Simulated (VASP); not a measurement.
# Co (Cmce) in VASP: relaxation of cell and atoms with PBE

Aim: the relaxation of cell and atoms of Co with PBE.

Everything below comes from runs of VASP 6.6.1. Logs are shortened: lines on timing, memory, paths and dates and some standing lists are left out, and cuts for length are marked.

## Step 1: The cell of the first run

Symmetry: Cmce, No. 64, orthorhombic system. The conventional cell has a = 2.785 Å, b = 8.835 Å, c = 3.686 Å, α = 90.00°, β = 90.00°, γ = 90.00°. Within 2.4 Å of Co (site symmetry m) lie 3 Co at 1.82 to 1.85 Å.

## Step 2: Relaxation of cell and atoms, PBE, collinear spin, ferromagnetic start

The input, INCAR:

```
SYSTEM = Co
PREC = Accurate
ENCUT = 600
EDIFF = 1E-6
ISMEAR = 0
SIGMA = 0.1
LREAL = .False.
LASPH = .True.
NELM = 150
ALGO = Normal
ISIF = 3
LWAVE = .False.
LCHARG = .False.
ISPIN = 2
MAGMOM = 0.88 0.88 0.88 0.88
LORBIT = 11
LMAXMIX = 4
GGA = PE
IBRION = 2
NSW = 90
EDIFFG = -0.04
```

The input, KPOINTS:

```
Automatic mesh
0
Gamma
  6 6 6
  0 0 0
```

The input, POSCAR:

```
Co
1.0
    1.3926417893     -4.4177458573      0.0000000000
    1.3926417893      4.4177458573      0.0000000000
    0.0000000000      0.0000000000      3.6856622581
Co
4
Direct
    0.0980000000      0.9020000000      0.9100000000
    0.5980000000      0.4020000000      0.5900000000
    0.9020000000      0.0980000000      0.0900000000
    0.4020000000      0.5980000000      0.4100000000
```

Potentials or basis: VASP PAW PBE potentials, release 64 (Co).

Launch:

```sh
$ cat potpaw_PBE.64/Co/POTCAR > POTCAR
$ mpirun -np 1 vasp_std > vasp.out
```

OUTCAR:

```text
SYSTEM = Co
   PREC = Accurate
   ENCUT = 600
   EDIFF = 1E-6
   ISMEAR = 0
   LREAL = .False.
   LASPH = .True.
   NELM = 150
   ISIF = 3
   ISPIN = 2
   LORBIT = 11
   GGA = PE
   IBRION = 2
   NSW = 90
   EDIFFG = -0.04

 ion  position               nearest neighbor table
   1  0.098  0.902  0.910-   2 1.82   2 1.82   3 1.85   2 2.87   2 2.87   4 2.89   4 2.89   4 2.89
                             4 2.89   3 3.10   3 3.10
   2  0.598  0.402  0.590-   1 1.82   1 1.82   4 1.85   1 2.87   1 2.87   3 2.89   3 2.89   3 2.89
                             3 2.89   4 3.10   4 3.10
   3  0.902  0.098  0.090-   4 1.82   4 1.82   1 1.85   4 2.87   4 2.87   2 2.89   2 2.89   2 2.89
                             2 2.89   1 3.10   1 3.10
   4  0.402  0.598  0.410-   3 1.82   3 1.82   2 1.85   3 2.87   3 2.87   1 2.89   1 2.89   1 2.89
                             1 2.89   2 3.10   2 3.10

  LATTYP: Found a base centered orthorhombic cell.
 ALAT       =     2.7852835786
 B/A-ratio  =     3.1722054381
 C/A-ratio  =     1.3232628399

  Lattice vectors:

 A1 = (   1.3926417893,  -4.4177458573,   0.0000000000)
 A2 = (   1.3926417893,   4.4177458573,   0.0000000000)
 A3 = (   0.0000000000,   0.0000000000,   3.6856622581)

Analysis of symmetry for initial positions (statically):
=====================================================================
 Subroutine PRICEL returns:
 Original cell was already a primitive cell.

 Routine SETGRP: Setting up the symmetry group for a
 base centered orthorhombic supercell.

 Subroutine GETGRP returns: Found  8 space group operations
 (whereof  4 operations were pure point group operations)
 out of a pool of  8 trial point group operations.

The static configuration has the point symmetry C_2h.
 The point group associated with its full space group is D_2h.

Analysis of symmetry for dynamics (positions and initial velocities):
=====================================================================
 Subroutine PRICEL returns:
 Original cell was already a primitive cell.

 Routine SETGRP: Setting up the symmetry group for a
 base centered orthorhombic supercell.

 Subroutine GETGRP returns: Found  8 space group operations
 (whereof  4 operations were pure point group operations)
 out of a pool of  8 trial point group operations.

The dynamic configuration has the point symmetry C_2h.
 The point group associated with its full space group is D_2h.

Analysis of structural, dynamic, and magnetic symmetry:
=====================================================================
 Subroutine PRICEL returns:
 Original cell was already a primitive cell.

 Routine SETGRP: Setting up the symmetry group for a
 base centered orthorhombic supercell.

 Subroutine GETGRP returns: Found  8 space group operations
 (whereof  4 operations were pure point group operations)
 out of a pool of  8 trial point group operations.

The overall configuration has the point symmetry C_2h.
 The point group associated with its full space group is D_2h.

 Subroutine INISYM returns: Found  8 space group operations
 (whereof  4 operations are pure point group operations),
 and found     1 'primitive' translations

----------------------------------------------------------------------------------------

                                     Primitive cell

  volume of cell :      45.3509

  direct lattice vectors                    reciprocal lattice vectors
     1.392641789 -4.417745857  0.000000000     0.359029870 -0.113179892  0.000000000
     1.392641789  4.417745857  0.000000000     0.359029870  0.113179892  0.000000000
     0.000000000  0.000000000  3.685662258     0.000000000  0.000000000  0.271321659

  length of vectors
     4.632054578  4.632054578  3.685662258     0.376446723  0.376446723  0.271321659

  position of ions in fractional coordinates (direct lattice)
     0.098000000  0.902000000  0.910000000
     0.598000000  0.402000000  0.590000000
     0.902000000  0.098000000  0.090000000
     0.402000000  0.598000000  0.410000000

  ion indices of the primitive-cell ions
   primitive index   ion index
                 1           1
                 2           2
                 3           3
                 4           4

----------------------------------------------------------------------------------------

 KPOINTS: Automatic mesh

Automatic generation of k-mesh.
 Grid dimensions read from file:
 generate k-points for:    6    6    6

 Generating k-lattice:

  Cartesian coordinates                     Fractional coordinates (reciprocal lattice)
     0.059838312 -0.018863315  0.000000000     0.166666667 -0.000000000  0.000000000
     0.059838312  0.018863315  0.000000000    -0.000000000  0.166666667  0.000000000
     0.000000000  0.000000000  0.045220277     0.000000000  0.000000000  0.166666667

  Length of vectors
     0.062741121  0.062741121  0.045220277

  Shift w.r.t. Gamma in fractional coordinates (k-lattice)
     0.000000000  0.000000000  0.000000000

 Subroutine IBZKPT returns following result:
 ===========================================

 Found     52 irreducible k-points:

 Following reciprocal coordinates:
            Coordinates               Weight
  0.000000  0.000000  0.000000      1.000000
  0.166667 -0.000000  0.000000      4.000000
  0.333333 -0.000000  0.000000      4.000000
  0.500000  0.000000  0.000000      2.000000
  0.166667  0.166667  0.000000      2.000000
  0.333333  0.166667  0.000000      4.000000
[... 16 lines left out ...]
  0.333333  0.333333  0.166667      4.000000
  0.500000  0.333333  0.166667      8.000000
 [... further k-points ...]
   k-points           NKPTS =     52   k-points in BZ     NKDIM =     52   number of bands    NBANDS=     24
   number of dos      NEDOS =    301   number of ions     NIONS =      4
   total plane-waves  NPLWV =  48000
   dimension x,y,z NGX =    40 NGY =   40 NGZ =   30
   dimension x,y,z NGXF=    80 NGYF=   80 NGZF=   60
   ions per type =               4
   NGX,Y,Z   is equivalent  to a cutoff of  14.36, 14.36, 13.53 a.u.
   NGXF,Y,Z  is equivalent  to a cutoff of  28.71, 28.71, 27.06 a.u.
 SYSTEM =  Co
   PREC   = accura    normal or accurate (medium, high low for compatibility)
   ISTART =      0    job   : 0-new  1-cont  2-samecut
   ICHARG =      2    charge: 1-file 2-atom 10-const
   ISPIN  =      2    spin polarized calculation?
   LNONCOLLINEAR =      F non collinear calculations
   LSORBIT =      F    spin-orbit coupling
   LASPH  =      T    aspherical Exc in radial PAW
   ENCUT  =  600.0 eV  44.10 Ry    6.64 a.u.   9.25  9.25  7.36*2*pi/ulx,y,z
   NELM   =    150;   NELMIN=  2; NELMDL= -5     # of ELM steps
   EDIFF  = 0.1E-05   stopping-criterion for ELM
   LREAL  =      F    real-space projection
   EDIFFG = -.4E-01   stopping-criterion for IOM
   NSW    =     90    number of steps for IOM
   IBRION =      2    ionic relax: 0-MD 1-quasi-New 2-CG
   NFREE  =      1    steps in history (QN), initial steepest desc. (CG)
   ISIF   =      3    stress and relaxation
   ISYM   =      2    0-nonsym 1-usesym 2-fastsym
   POTIM  = 0.5000    time-step for ionic-motion
   TEBEG  =    0.0;   TEEND  =   0.0 temperature during run
   PSTRESS=    0.0 pullay stress
   NELECT =      36.0000    total number of electrons
   NUPDOWN=      -1.0000    fix difference up-down
   EMIN   =  10.00;   EMAX   =-10.00  energy-range for DOS
   EFERMI =   0.00;   METHOD = LEGACY
   ISMEAR =     0;   SIGMA  =   0.10  broadening in eV -4-tet -1-fermi 0-gaus
   EFERMI_NEDOS =   21; number of points for ismear=-14 and -15
   IALGO  =     38    algorithm
   IMIX   =      4    mixing-type and parameters
     AMIX     =   0.40;   BMIX     =  1.00
     AMIX_MAG =   1.60;   BMIX_MAG =  1.00
  volume/ion in A,a.u.               =      11.34        76.51
  Fermi-wavevector in a.u.,A,eV,Ry     =   1.515818  2.864481 31.262170  2.297705
  Thomas-Fermi vector in A             =   2.625291
   LORBIT       =     11    0 simple, 1 ext, 2 COOP (PROOUT), +10 PAW based schemes
   GGA     = PE    functional components
   LHFCALC =     F    Hartree Fock is set to
   AEXX    =    0.0000 exact exchange contribution
   IVDW    =     0    specifies the selected vdW correction
   LEPSILON=     F    determine dielectric tensor
   LRPA    =     F    only Hartree local field effects (RPA)
 conjugate gradient relaxation of ions
 spin polarized calculation
 Gauss-broadening in eV      SIGMA  =   0.10
  energy-cutoff  :      600.00
  volume of cell :       45.35
 maximum number of plane-waves:      1536
 NGX is ok and might be reduce to    40
   NGX = 19   NGY = 19   NGZ = 15

--------------------------------------- Ionic step        1  -------------------------------------------

 number of electron      36.0000001 magnetization       3.6895556

 Free energy of the ion-electron system (eV)
  ---------------------------------------------------
  ext. energy  EPLUGINS =         0.00000000
  ---------------------------------------------------
  free energy    TOTEN  =       -18.03298398 eV

  energy without entropy =      -18.00580287  energy(sigma->0) =      -18.01939343

------------------------ aborting loop because EDIFF is reached ----------------------------------------

  FORCE on cell =-STRESS in cart. coord.  units (eV):
  Direction    XX          YY          ZZ          XY          YZ          ZX
  --------------------------------------------------------------------------------------
  -------------------------------------------------------------------------------------
  Total       31.2172243     17.1900076     24.0440535      0.0000000      0.0000000      0.0000000
  in kB     1102.8569503    607.2967658    849.4397617      0.0000000      0.0000000      0.0000000
  external PRESSURE =     853.1978259 kB  Pullay stress =       0.0000000 kB
[... 27 lines left out ...]
 number of electron      36.0000017 magnetization       0.0710355

 number of electron      36.0000029 magnetization     -10.4878215

 number of electron      36.0000028 magnetization      -8.1503442

 E-fermi :   2.6124     XC(G=0):  -9.2785

 val. band max:        2.6072927922   @ k =   0.3333  -0.0000   0.3333
 cond. band min:       2.6189371969   @ k =   0.5000   0.3333   0.5000
 fundamental gap:      0.0116444047
 Fermi energy:         2.6123857420

 spin component 1

 k-point     1 :       0.0000    0.0000    0.0000
  band No.  band energies     occupation
      1      -2.6391      1.00000
      2       0.7732      1.00000
      3       1.0513      1.00000
      4       1.4810      1.00000
      5       1.6244      1.00000
      6       1.6830      1.00000
[... 1360 lines left out ...]
  FREE ENERGIE OF THE ION-ELECTRON SYSTEM (eV)
  ---------------------------------------------------
  free  energy   TOTEN  =       -24.5555849131 eV

  energy  without entropy=      -24.5225523001  energy(sigma->0) =      -24.53906861

 E-fermi :  10.0796     XC(G=0): -13.1888

 val. band max:       10.0704260904   @ k =   0.0000   0.0000   0.0000
 cond. band min:      10.0874369819   @ k =   0.1667  -0.0000   0.3333
 fundamental gap:      0.0170108915
 Fermi energy:        10.0795905667

 spin component 1

 k-point     1 :       0.0000    0.0000    0.0000
  band No.  band energies     occupation
      1       1.2229      1.00000
      2       5.6836      1.00000
      3       5.7231      1.00000
      4       6.1748      1.00000
      5       6.7238      1.00000
      6       7.3641      1.00000
[... 1289 lines left out ...]
     23      12.0030      0.00000
     24      12.9841      0.00000

 [... further k-points ...]

[... ionic steps 4 to 20 ...]

--------------------------------------- Ionic step       21  -------------------------------------------

 number of electron      35.9999992 magnetization      -6.9238487

------------------------ aborting loop because EDIFF is reached ----------------------------------------

  FORCE on cell =-STRESS in cart. coord.  units (eV):
  Direction    XX          YY          ZZ          XY          YZ          ZX
  --------------------------------------------------------------------------------------
  -------------------------------------------------------------------------------------
  Total       -0.0411347     -0.4419306     -0.9085140      0.0000000      0.0000000      0.0000000
  in kB       -1.4108301    -15.1572654    -31.1600712      0.0000000      0.0000000      0.0000000
  external PRESSURE =     -15.9093889 kB  Pullay stress =       0.0000000 kB
[... 61 lines left out ...]
  energy  without entropy=      -26.8477914829  energy(sigma->0) =      -26.86545181

--------------------------------------- Ionic step       23  -------------------------------------------

 number of electron      36.0000009 magnetization      -6.8812185

 Free energy of the ion-electron system (eV)
  ---------------------------------------------------
  ext. energy  EPLUGINS =         0.00000000
  ---------------------------------------------------
  free energy    TOTEN  =       -26.88438152 eV

  energy without entropy =      -26.84937580  energy(sigma->0) =      -26.86687866

 E-fermi :   9.5840     XC(G=0): -12.9899

 val. band max:        9.5815083268   @ k =   0.3333  -0.0000   0.3333
 cond. band min:       9.5856665052   @ k =   0.0000   0.0000   0.3333
 fundamental gap:      0.0041581784
 Fermi energy:         9.5840452181

 spin component 1

 k-point     1 :       0.0000    0.0000    0.0000
  band No.  band energies     occupation
      1       0.9031      1.00000
      2       5.4714      1.00000
      3       5.4821      1.00000
      4       5.9189      1.00000
      5       6.5249      1.00000
      6       7.1560      1.00000
[... 1322 lines left out ...]
  FREE ENERGIE OF THE ION-ELECTRON SYSTEM (eV)
  ---------------------------------------------------
  free  energy   TOTEN  =       -26.8843815231 eV

  energy  without entropy=      -26.8493758043  energy(sigma->0) =      -26.86687866

 reached required accuracy - stopping structural energy minimisation

 total charge

# of ion       s       p       d       tot
------------------------------------------
    1        0.486   0.477   7.261   8.225
    2        0.486   0.477   7.261   8.225
    3        0.486   0.477   7.261   8.225
    4        0.486   0.477   7.261   8.225
--------------------------------------------------
tot          1.943   1.910  29.046  32.898

 magnetization (x)

# of ion       s       p       d       tot
------------------------------------------
    1        0.004   0.030  -1.766  -1.733
    2        0.004   0.030  -1.766  -1.733
    3        0.004   0.030  -1.766  -1.733
    4        0.004   0.030  -1.766  -1.733
--------------------------------------------------
tot          0.016   0.118  -7.066  -6.931
```

Run time: 24 min. Hardware: 1 thread of Intel Xeon 6975P-C (Granite Rapids), shared host; peak memory 0.35 GiB.

What came out:

* Free energy: -26.8844 eV
* Relaxed volume: 11.56 Å³/atom
* Relaxed cell: a = 4.571 Å, b = 4.571 Å, c = 4.156 Å, α = 90.00°, β = 90.00°, γ = 147.82°
* Space group after relaxing (to 0.1 Å): Fmmm (No. 69)
* Energy gained by relaxing: 2212.8 meV/atom
* Ionic steps: 23
* Pressure after relaxing: 0.1 GPa
* Largest force after relaxing: 0.021 eV/Å
* Net moment: -6.88 μB per cell
* Site moments: Co -1.73 μB
* Valence electrons inside the program's atomic spheres: Co 8.22

Forces in eV/Å, atoms in the order of the input:
```
Co   0.000 -0.014  0.016
Co   0.000 -0.014 -0.016
Co   0.000  0.014 -0.016
Co   0.000  0.014  0.016
```

Stress tensor (GPa, compression positive):
```
 0.30  0.00  0.00
 0.00  0.11  0.00
 0.00  0.00 -0.08
```

The path:
```
step  energy change (eV)  largest force (eV/Å)  pressure (GPa)  volume (Å³)
   1              0.0000               10.4726           85.32        45.35
   2             -1.4433                0.4200          -22.14        97.22
   3             -6.5226                0.6662          -20.19        63.31
   4             -6.7234                1.0223          -16.70        60.97
   5             -6.8114                1.8592           -8.66        57.39
   6             -6.8208                1.6694          -10.52        58.08
   7             -7.7176                1.6135           -8.44        52.59
   8             -7.2059                2.5128           60.65        38.15
   9             -8.2228                1.5841           -0.87        48.20
  10             -8.4602                0.6539           17.62        42.99
  11             -8.4863                1.0167           11.17        44.32
  12             -8.6615                0.8786            3.47        46.36
  13             -8.7191                0.2642            4.45        45.65
  14             -8.7412                0.1352           -4.05        47.71
  15             -8.7496                0.0176           -1.24        46.98
  16             -8.7721                0.0411           -1.30        46.81
  17             -8.8421                0.0970            0.16        46.21
  18             -8.5431                0.2775            9.91        44.65
  19             -8.8475                0.1024            0.65        46.08
  20             -8.8484                0.1019            1.01        45.98
  21             -8.8458                0.0294           -1.59        46.71
  22             -8.8501                0.0721           -0.05        46.26
  23             -8.8514                0.0208            0.11        46.25
```

Final structure:
```
CELL_PARAMETERS angstrom
1.26676 -4.39220 0.00000
1.26676 4.39220 0.00000
0.00000 0.00000 4.15639
ATOMIC_POSITIONS crystal
Co 0.13411 0.86589 0.99961
Co 0.63411 0.36589 0.50039
Co 0.86589 0.13411 0.00039
Co 0.36589 0.63411 0.49961
```

Levels at points of the mesh, in eV from the Fermi level:
Spin up:
```
           k point  band 12  band 13  band 14  band 15  band 16  band 17  band 18  band 19
(0.00, 0.00, 0.00)    -0.52    -0.43    -0.38     0.02     0.20     0.27     0.33     0.69
(0.50, 0.00, 0.00)    -0.93    -0.60    -0.60    -0.04    -0.04     0.54     0.54     1.07
(0.50, 0.50, 0.00)    -0.84    -0.57    -0.50    -0.32     0.04     0.57     0.87     1.04
(0.00, 0.00, 0.50)    -0.71    -0.41    -0.41     0.00     0.00     0.02     0.02     0.51
(0.50, 0.00, 0.50)    -0.43     0.06     0.06     0.69     0.69     1.17     1.17     1.22
(0.50, 0.50, 0.50)    -0.87    -0.86    -0.86    -0.24    -0.24     0.20     0.20     0.70
```
Spin down:
| k point | band 20 | band 21 | band 22 | band 23 | band 24 |
| --- | --- | --- | --- | --- | --- |
| (0.00, 0.00, 0.00) | -0.61 | -0.53 | -0.42 | -0.35 | 4.41 |
| (0.50, 0.00, 0.00) | -0.74 | 1.07 | 1.07 | 4.13 | 4.13 |
| (0.50, 0.50, 0.00) | -0.65 | -0.63 | -0.49 | 2.68 | 3.65 |
| (0.00, 0.00, 0.50) | -1.70 | -1.33 | -1.33 | 2.98 | 2.98 |
| (0.50, 0.00, 0.50) | -0.66 | 1.06 | 1.06 | 2.99 | 2.99 |
| (0.50, 0.50, 0.50) | -1.20 | -1.17 | -1.17 | -0.75 | -0.75 |

Caveat: the k points lie up to 0.43 Å⁻¹ apart in the final cell; the highest band isn't always empty, so the run may have too few bands.

Follow-up:

There is a warning in the output of the VASP run above:

```
Your highest band is occupied at some k-points! Unless you are
performing a calculation for an insulator or semiconductor, without
unoccupied bands, you have included TOO FEW BANDS!! Please increase
the parameter NBANDS in file INCAR to ensure that the highest band
is unoccupied at all k-points. It is always recommended to include
a few unoccupied bands to accelerate the convergence of
molecular-dynamics runs (even for insulators or semiconductors),
since the presence of unoccupied bands improves wavefunction
prediction and helps to suppress 'band-crossings'.
```

With 24 bands the highest one wasn't always empty. A run without an empty band can't tell whether further states should be occupied, and if they should, its results are off.

The run was repeated with this line in the INCAR, all else as before:

```
NBANDS = 34
```

The warning no longer appears.

|  | first run | second run |
| --- | --- | --- |
| energy per atom, σ → 0 (eV) | -6.7167 | -6.7167 |
| relaxed volume per atom (Å³) | 11.56 | 11.57 |
| relaxed length of the first cell vector (Å) | 4.571 | 4.571 |
| relaxed length of the third cell vector (Å) | 4.156 | 4.156 |
| size of the cell's net moment (μB) | 6.88 | 6.88 |

Here the values hardly move, which could only be known by checking.

Both runs used VASP 6.6.1, the later one in a build with local bug fixes. The second took 35 min on one core of an Intel Xeon 6975P-C, on a shared host.
